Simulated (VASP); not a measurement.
# FeIBr in VASP: a series of runs

FeIBr is run at these levels: PBE, PBEsol, LDA; tasks: relaxation of cell and atoms, single point.

All numbers are computed with VASP 6.6.1; they aren't measurements. Logs are shortened: lines on timing, memory, paths and dates and some standing lists are left out, and cuts for length are marked.

### Step 1. The cell of the first run

The cell holds a slab with vacuum, 3 atoms: a = 3.839 Å, b = 3.839 Å, c = 18.000 Å, α = 90.00°, β = 90.00°, γ = 120.00°.

### Step 2. Relaxation of cell and atoms, PBE

INCAR

```
SYSTEM = FeIBr
  PREC = Accurate
  ENCUT = 600
  EDIFF = 1E-6
  ISMEAR = -1
  SIGMA = 0.02
  LREAL = .False.
  LASPH = .True.
  NELM = 60
  ALGO = Normal
  ISIF = 3
  LWAVE = .False.
  LCHARG = .False.
  LDIPOL = .True.
  IDIPOL = 3
  DIPOL = 0.5 0.5 0.500
  GGA = PE
  IBRION = 2
  NSW = 80
  EDIFFG = -0.005
```

KPOINTS

```
Automatic mesh
0
Gamma
  12 12 1
  0 0 0
```

POSCAR

```
FeIBr
1.0
    3.8392199200      0.0000000000      0.0000000000
   -1.9196099600      3.3248619814      0.0000000000
    0.0000000000      0.0000000000     18.0000000000
Fe Br I
1 1 1
Direct
    0.0000000000      0.0000000000      0.5000000000
    0.3333333333      0.6666666667      0.5866678362
    0.6666666667      0.3333333333      0.4133321638
```

Potentials or basis: VASP PAW PBE potentials, release 64 (Fe, Br, I).

Command:

```
$ cat potpaw_PBE.64/Fe/POTCAR potpaw_PBE.64/Br/POTCAR potpaw_PBE.64/I/POTCAR > POTCAR
$ mpirun -np 1 vasp_std > vasp.out
```

OUTCAR:

```text
SYSTEM = FeIBr
   PREC = Accurate
   ENCUT = 600
   EDIFF = 1E-6
   ISMEAR = -1
   LREAL = .False.
   LASPH = .True.
   NELM = 60
   ISIF = 3
   GGA = PE
   IBRION = 2
   NSW = 80
   EDIFFG = -0.005

 ion  position               nearest neighbor table
   1  0.000  0.000  0.500-   2 2.71   3 2.71   2 2.71   3 2.71   3 2.71   2 2.71
   2  0.333  0.667  0.587-   1 2.71   1 2.71   1 2.71
   3  0.667  0.333  0.413-   1 2.71   1 2.71   1 2.71

  LATTYP: Found a hexagonal cell.
 ALAT       =     3.8392199200
 C/A-ratio  =     4.6884524396

  Lattice vectors:

 A1 = (   3.8392199200,   0.0000000000,   0.0000000000)
 A2 = (  -1.9196099600,   3.3248619814,   0.0000000000)
 A3 = (   0.0000000000,   0.0000000000,  18.0000000000)

Analysis of symmetry for initial positions (statically):
=====================================================================
 Subroutine PRICEL returns:
 Original cell was already a primitive cell.

 Routine SETGRP: Setting up the symmetry group for a
 hexagonal supercell.

 Subroutine GETGRP returns: Found  6 space group operations
 (whereof  6 operations were pure point group operations)
 out of a pool of 24 trial point group operations.

The static configuration has the point symmetry C_3v.

Analysis of symmetry for dynamics (positions and initial velocities):
=====================================================================
 Subroutine PRICEL returns:
 Original cell was already a primitive cell.

 Routine SETGRP: Setting up the symmetry group for a
 hexagonal supercell.

 Subroutine GETGRP returns: Found  6 space group operations
 (whereof  6 operations were pure point group operations)
 out of a pool of 24 trial point group operations.

The dynamic configuration has the point symmetry C_3v.

 Subroutine INISYM returns: Found  6 space group operations
 (whereof  6 operations are pure point group operations),
 and found     1 'primitive' translations

----------------------------------------------------------------------------------------

                                     Primitive cell

  volume of cell :     229.7678

  direct lattice vectors                    reciprocal lattice vectors
     3.839219920  0.000000000  0.000000000     0.260469580  0.150382182  0.000000000
    -1.919609960  3.324861981  0.000000000     0.000000000  0.300764364  0.000000000
     0.000000000  0.000000000 18.000000000     0.000000000  0.000000000  0.055555556

  length of vectors
     3.839219920  3.839219920 18.000000000     0.300764364  0.300764364  0.055555556

  position of ions in fractional coordinates (direct lattice)
     0.000000000  0.000000000  0.500000000
     0.333333333  0.666666667  0.586667836
     0.666666667  0.333333333  0.413332164

  ion indices of the primitive-cell ions
   primitive index   ion index
                 1           1
                 2           2
                 3           3

----------------------------------------------------------------------------------------

 KPOINTS: Automatic mesh

Automatic generation of k-mesh.
 Grid dimensions read from file:
 generate k-points for:   12   12    1

 Generating k-lattice:

  Cartesian coordinates                     Fractional coordinates (reciprocal lattice)
     0.021705798  0.012531849  0.000000000     0.083333333  0.000000000  0.000000000
     0.000000000  0.025063697  0.000000000     0.000000000  0.083333333  0.000000000
     0.000000000  0.000000000  0.055555556     0.000000000  0.000000000  1.000000000

  Length of vectors
     0.025063697  0.025063697  0.055555556

  Shift w.r.t. Gamma in fractional coordinates (k-lattice)
     0.000000000  0.000000000  0.000000000

 Subroutine IBZKPT returns following result:
 ===========================================

 Found     19 irreducible k-points:

 Following reciprocal coordinates:
            Coordinates               Weight
  0.000000  0.000000  0.000000      1.000000
  0.083333  0.000000  0.000000      6.000000
  0.166667  0.000000  0.000000      6.000000
  0.250000  0.000000  0.000000      6.000000
  0.333333  0.000000  0.000000      6.000000
  0.416667  0.000000  0.000000      6.000000
[... 11 lines left out ...]
  0.333333  0.250000  0.000000     12.000000
  0.333333  0.333333  0.000000      2.000000
   k-points           NKPTS =     19   k-points in BZ     NKDIM =     19   number of bands    NBANDS=     15
   number of dos      NEDOS =    301   number of ions     NIONS =      3
   total plane-waves  NPLWV = 147456
   dimension x,y,z NGX =    32 NGY =   32 NGZ =  144
   dimension x,y,z NGXF=    64 NGYF=   64 NGZF=  288
   ions per type =               1   1   1
   NGX,Y,Z   is equivalent  to a cutoff of  13.86, 13.86, 13.30 a.u.
   NGXF,Y,Z  is equivalent  to a cutoff of  27.71, 27.71, 26.60 a.u.
 SYSTEM =  FeIBr
   PREC   = accura    normal or accurate (medium, high low for compatibility)
   ISTART =      0    job   : 0-new  1-cont  2-samecut
   ICHARG =      2    charge: 1-file 2-atom 10-const
   ISPIN  =      1    spin polarized calculation?
   LNONCOLLINEAR =      F non collinear calculations
   LSORBIT =      F    spin-orbit coupling
   LASPH  =      T    aspherical Exc in radial PAW
   ENCUT  =  600.0 eV  44.10 Ry    6.64 a.u.   7.67  7.67 35.95*2*pi/ulx,y,z
   NELM   =     60;   NELMIN=  2; NELMDL= -5     # of ELM steps
   EDIFF  = 0.1E-05   stopping-criterion for ELM
   LREAL  =      F    real-space projection
   EDIFFG = -.5E-02   stopping-criterion for IOM
   NSW    =     80    number of steps for IOM
   IBRION =      2    ionic relax: 0-MD 1-quasi-New 2-CG
   NFREE  =      1    steps in history (QN), initial steepest desc. (CG)
   ISIF   =      3    stress and relaxation
   ISYM   =      2    0-nonsym 1-usesym 2-fastsym
   POTIM  = 0.5000    time-step for ionic-motion
   TEBEG  =    0.0;   TEEND  =   0.0 temperature during run
   PSTRESS=    0.0 pullay stress
   NELECT =      22.0000    total number of electrons
   NUPDOWN=      -1.0000    fix difference up-down
   EMIN   =  10.00;   EMAX   =-10.00  energy-range for DOS
   EFERMI =   0.00;   METHOD = LEGACY
   ISMEAR =    -1;   SIGMA  =   0.02  broadening in eV -4-tet -1-fermi 0-gaus
   EFERMI_NEDOS =   21; number of points for ismear=-14 and -15
   IALGO  =     38    algorithm
   IMIX   =      4    mixing-type and parameters
     AMIX     =   0.40;   BMIX     =  1.00
     AMIX_MAG =   1.60;   BMIX_MAG =  1.00
  volume/ion in A,a.u.               =      76.59       516.85
  Fermi-wavevector in a.u.,A,eV,Ry     =   0.748950  1.415310  7.631858  0.560926
  Thomas-Fermi vector in A             =   1.845356
   LORBIT       =      0    0 simple, 1 ext, 2 COOP (PROOUT), +10 PAW based schemes
   GGA     = PE    functional components
   LHFCALC =     F    Hartree Fock is set to
   AEXX    =    0.0000 exact exchange contribution
   IVDW    =     0    specifies the selected vdW correction
   LEPSILON=     F    determine dielectric tensor
   LRPA    =     F    only Hartree local field effects (RPA)
 conjugate gradient relaxation of ions
 non-spin polarized calculation
  energy-cutoff  :      600.00
  volume of cell :      229.77
 maximum number of plane-waves:      7733
 NGX is ok and might be reduce to    32
   NGX = 15   NGY = 15   NGZ = 71

--------------------------------------- Ionic step        1  -------------------------------------------

 number of electron      22.0000006 magnetization

 Free energy of the ion-electron system (eV)
  ---------------------------------------------------
  ext. energy  EPLUGINS =         0.00000000
  ---------------------------------------------------
  free energy    TOTEN  =       -11.11301857 eV

  energy without entropy =      -11.11301792  energy(sigma->0) =      -11.11301824

------------------------ aborting loop because EDIFF is reached ----------------------------------------

  FORCE on cell =-STRESS in cart. coord.  units (eV):
  Direction    XX          YY          ZZ          XY          YZ          ZX
  --------------------------------------------------------------------------------------
  -------------------------------------------------------------------------------------
  Total       -2.8037527     -2.8037527     -4.6332485     -0.0000000      0.0000000      0.0000000
  in kB      -19.5506483    -19.5506483    -32.3077754     -0.0000000      0.0000000      0.0000000
  external PRESSURE =     -23.8030240 kB  Pullay stress =       0.0000000 kB
[... 61 lines left out ...]
--------------------------------------- Ionic step        3  -------------------------------------------

 number of electron      22.0000005 magnetization

 dipolmoment           0.000000      0.000000      0.060698 electrons x Angstroem

------------------------ aborting loop because EDIFF is reached ----------------------------------------

  FORCE on cell =-STRESS in cart. coord.  units (eV):
  Direction    XX          YY          ZZ          XY          YZ          ZX
  --------------------------------------------------------------------------------------
  -------------------------------------------------------------------------------------
  Total        0.7872509      0.7872509     -0.5993252     -0.0000000     -0.0000000      0.0000000
  in kB        6.3982618      6.3982618     -4.8709238     -0.0000000     -0.0000000      0.0000000
  external PRESSURE =       2.6418666 kB  Pullay stress =       0.0000000 kB
[... 18 lines left out ...]
  FREE ENERGIE OF THE ION-ELECTRON SYSTEM (eV)
  ---------------------------------------------------
  free  energy   TOTEN  =       -11.5248269655 eV

  energy  without entropy=      -11.5248269633  energy(sigma->0) =      -11.52482696

 dipolmoment          -0.000000     -0.000000      0.056003 electrons x Angstroem

[... ionic steps 4 to 10 ...]

--------------------------------------- Ionic step       11  -------------------------------------------

 number of electron      21.9999994 magnetization

------------------------ aborting loop because EDIFF is reached ----------------------------------------
[... 69 lines left out ...]
--------------------------------------- Ionic step       13  -------------------------------------------

 number of electron      21.9999994 magnetization

 dipolmoment           0.000000     -0.000000      0.055662 electrons x Angstroem

 Free energy of the ion-electron system (eV)
  ---------------------------------------------------
  ext. energy  EPLUGINS =         0.00000000
  ---------------------------------------------------
  free energy    TOTEN  =       -11.54922505 eV

  energy without entropy =      -11.54922505  energy(sigma->0) =      -11.54922505

 E-fermi :  -0.8544     XC(G=0):  -4.0555

 val. band max:       -1.2381554832   @ k =   0.2500   0.0000   0.0000
 cond. band min:      -0.4830861826   @ k =   0.2500   0.2500   0.0000
 fundamental gap:      0.7550693006
 Fermi energy:        -0.8543725021

 k-point     1 :       0.0000    0.0000    0.0000
  band No.  band energies     occupation
      1     -17.2686      2.00000
      2     -15.4313      2.00000
      3      -6.7289      2.00000
      4      -4.9162      2.00000
      5      -4.9162      2.00000
      6      -3.5835      2.00000
      7      -2.9273      2.00000
      8      -2.9273      2.00000
      9      -1.8759      2.00000
     10      -1.8759      2.00000
     11      -1.4418      2.00000
     12       0.3128      0.00000
     13       0.3128      0.00000
     14       2.1599      0.00000
[... 313 lines left out ...]
      4      -6.6228      2.00000
      5      -6.2601      2.00000
      6      -5.1715      2.00000
      7      -4.5218      2.00000
      8      -4.3404      2.00000
      9      -1.6913      2.00000
     10      -1.3553      2.00000
     11      -1.3283      2.00000
     12      -0.4634      0.00000
     13      -0.1685      0.00000
     14       3.8223      0.00000
     15       4.7505      0.00000

------------------------ aborting loop because EDIFF is reached ----------------------------------------

 vacuum level on the upper side and lower side of the slab       (xc-potential included)         0.397        -0.408

  FORCE on cell =-STRESS in cart. coord.  units (eV):
  Direction    XX          YY          ZZ          XY          YZ          ZX
  --------------------------------------------------------------------------------------
  -------------------------------------------------------------------------------------
  Total       -0.0040269     -0.0040269      0.0119442     -0.0000000      0.0000000      0.0000000
  in kB       -0.0322688     -0.0322688      0.0957116     -0.0000000      0.0000000      0.0000000
  external PRESSURE =       0.0103914 kB  Pullay stress =       0.0000000 kB
[... 18 lines left out ...]
  FREE ENERGIE OF THE ION-ELECTRON SYSTEM (eV)
  ---------------------------------------------------
  free  energy   TOTEN  =       -11.5492250529 eV

  energy  without entropy=      -11.5492250517  energy(sigma->0) =      -11.54922505

 reached required accuracy - stopping structural energy minimisation

 vacuum level on the upper side and lower side of the slab         3.844         3.015
```

Wall time 17 min (1 thread of Intel Xeon Platinum 8259CL at 2.50GHz (Skylake/Cascade Lake), shared host); peak memory 0.5 GiB.

What came out:

```
Free energy                           : -11.5492 eV
Relaxed cell                          : a = 3.747 Å, b = 3.747 Å, c = 16.448 Å, α = 90.00°, β = 90.00°, γ = 120.00°
Space group after relaxing (to 0.1 Å) : P3m1 (No. 156)
Energy gained by relaxing             : 145.4 meV/atom
Ionic steps                           : 13
Band gap on the k mesh                : 0.76 eV (least direct gap 0.78 eV)
```

Forces on the atoms (eV/Å):
```
Fe   0.000  0.000 -0.001
Br   0.000  0.000  0.003
I    0.000  0.000 -0.002
```

The path:
```tsv
step	energy change (eV)	largest force (eV/Å)	pressure (GPa)	volume (Å³)
1	0.0000	1.5862	-2.38	229.77
2	-0.4063	0.1158	0.73	193.91
3	-0.4118	0.2410	0.26	197.13
4	-0.4323	0.1202	0.08	199.08
5	-0.4358	0.0740	-0.02	200.23
6	-0.4358	0.0743	-0.03	200.29
7	-0.4361	0.0355	0.00	199.99
8	-0.4362	0.0226	0.04	199.81
9	-0.4361	0.0187	-0.03	200.25
10	-0.4362	0.0086	-0.01	199.98
11	-0.4362	0.0081	0.03	199.96
12	-0.4362	0.0077	0.00	199.97
13	-0.4362	0.0027	0.00	199.94
```

Final structure:
```
Fe Br I
1.0
     3.74657    0.00000    0.00000
    -1.87329    3.24463    0.00000
     0.00000    0.00000   16.44759
Fe Br I
1 1 1
Direct
  0.00000 0.00000 0.50018
  0.33333 0.66667 0.58177
  0.66667 0.33333 0.41804
```

Caveat: the relaxation moved the vacuum too, so the length across it says nothing of the material; spin-orbit coupling is left out, which moves the levels of the heavy elements; the run has no spin polarisation.

### Step 3. Relaxation of cell and atoms, PBEsol

This run uses another cell than the first one.

INCAR

```
SYSTEM = FeIBr
PREC = Accurate ; ENCUT = 600
EDIFF = 1E-6 ; ISMEAR = -1
SIGMA = 0.02 ; LREAL = .FALSE.
LASPH = .TRUE. ; NELM = 100
ALGO = Normal ; ISIF = 3
LWAVE = .FALSE. ; LCHARG = .FALSE.
LDIPOL = .TRUE. ; IDIPOL = 3
DIPOL = 0.5 0.5 0.300 ; GGA = PS
IBRION = 2 ; NSW = 80
EDIFFG = -0.005
```

KPOINTS

```
regular mesh
0
G
  12 12 1
  0 0 0
```

POSCAR

```
FeIBr
1.0
    3.7472243409      0.0000000000      0.0000000000
   -1.8736121704      3.2451914729      0.0000000000
    0.0000000000      0.0000000000     30.0400842064
Fe Br I
1 1 1
Direct
    0.0000000000      0.0000000000      0.2997092159
    0.3333333333      0.6666666667      0.3443474493
    0.6666666667      0.3333333333      0.2547424131
```

Potentials or basis: VASP PAW PBE potentials, release 64 (Fe, Br, I).

Command:

```
$ cat potpaw_PBE.64/Fe/POTCAR potpaw_PBE.64/Br/POTCAR potpaw_PBE.64/I/POTCAR > POTCAR
$ mpirun -np 1 vasp_std > vasp.out
```

Wall time 20 min (1 thread of Intel Xeon Platinum 8259CL at 2.50GHz (Skylake/Cascade Lake), shared host); peak memory 0.67 GiB.

The run converged. Its results:

```yaml
Free_energy: -12.7284 eV
Relaxed_cell: a = 3.677 Å, b = 3.677 Å, c = 29.689 Å, α = 90.00°, β = 90.00°, γ = 120.00°
Space_group_after_relaxing_to_0.1_Å: P3m1 (No. 156)
Energy_gained_by_relaxing: 15.9 meV/atom
Ionic_steps: 9
Band_gap_on_the_k_mesh: 0.70 eV (least direct gap 0.75 eV)
```

Forces on the atoms (eV/Å):
```
Fe   0.000  0.000 -0.001
Br   0.000  0.000  0.002
I    0.000  0.000 -0.002
```

The path:
```csv
step,energy change (eV),largest force (eV/Å),pressure (GPa),volume (Å³)
1,0.0000,0.5333,-0.70,365.30
2,-0.0272,0.4802,0.53,337.87
3,-0.0475,0.0443,-0.01,348.18
4,-0.0475,0.0578,0.00,347.85
5,-0.0477,0.0283,0.01,347.55
6,-0.0477,0.0125,0.02,347.19
7,-0.0477,0.0124,0.01,347.39
8,-0.0477,0.0147,0.01,347.40
9,-0.0477,0.0024,0.00,347.61
```

Final structure:
```
Fe Br I
1.0
     3.67694    0.00000    0.00000
    -1.83847    3.18432    0.00000
     0.00000    0.00000   29.68871
Fe Br I
1 1 1
Direct
  0.00000 0.00000 0.29967
  0.33333 0.66667 0.34399
  0.66667 0.33333 0.25514
```

Levels at points of the mesh, in eV from the valence-band top:
```csv
k point,band 9,band 10,band 11,band 12,band 13,band 14
"(0.00, 0.00, 0.00)",-0.75,-0.75,-0.23,1.66,1.66,3.38
"(0.50, 0.00, 0.00)",-0.80,-0.29,-0.25,1.31,1.40,3.76
```

Caveat: the relaxation moved the vacuum too, so the length across it says nothing of the material; the PAW data sets were made with another functional, which shifts forces and pressure a little; spin-orbit coupling is left out, which moves the levels of the heavy elements; the run has no spin polarisation.

[end of part 1 of 2]

A second look at the settings:

There is a fault in the input of some of the VASP runs behind these results. ISIF = 3 relaxes the whole cell, including the vector across the vacuum. That length has no physical value to relax to, so the relaxed volume means nothing, and if the vacuum shrinks the periodic images begin to interact. Only the in-plane vectors should relax.

The runs in the next table were repeated with the change shown and all else as before. No other runs are compared here.

| run | change | quantity | first run | second run |
| --- | --- | --- | --- | --- |
| FeIBr, PBE, 12×12×1 mesh | third vector fixed | length of the vector across the vacuum (Å) | 16.448 | 18.000 |
| FeIBr, PBEsol, 12×12×1 mesh | third vector fixed | length of the vector across the vacuum (Å) | 29.689 | 30.040 |

The first runs' lengths across the vacuum, and their volumes, are artefacts of the relaxation.

All runs used VASP 6.6.1, the later ones in a build with local bug fixes that don't change this comparison. The second runs took 9.8 min to 13 min each on one core of an Intel Xeon, on a shared host.
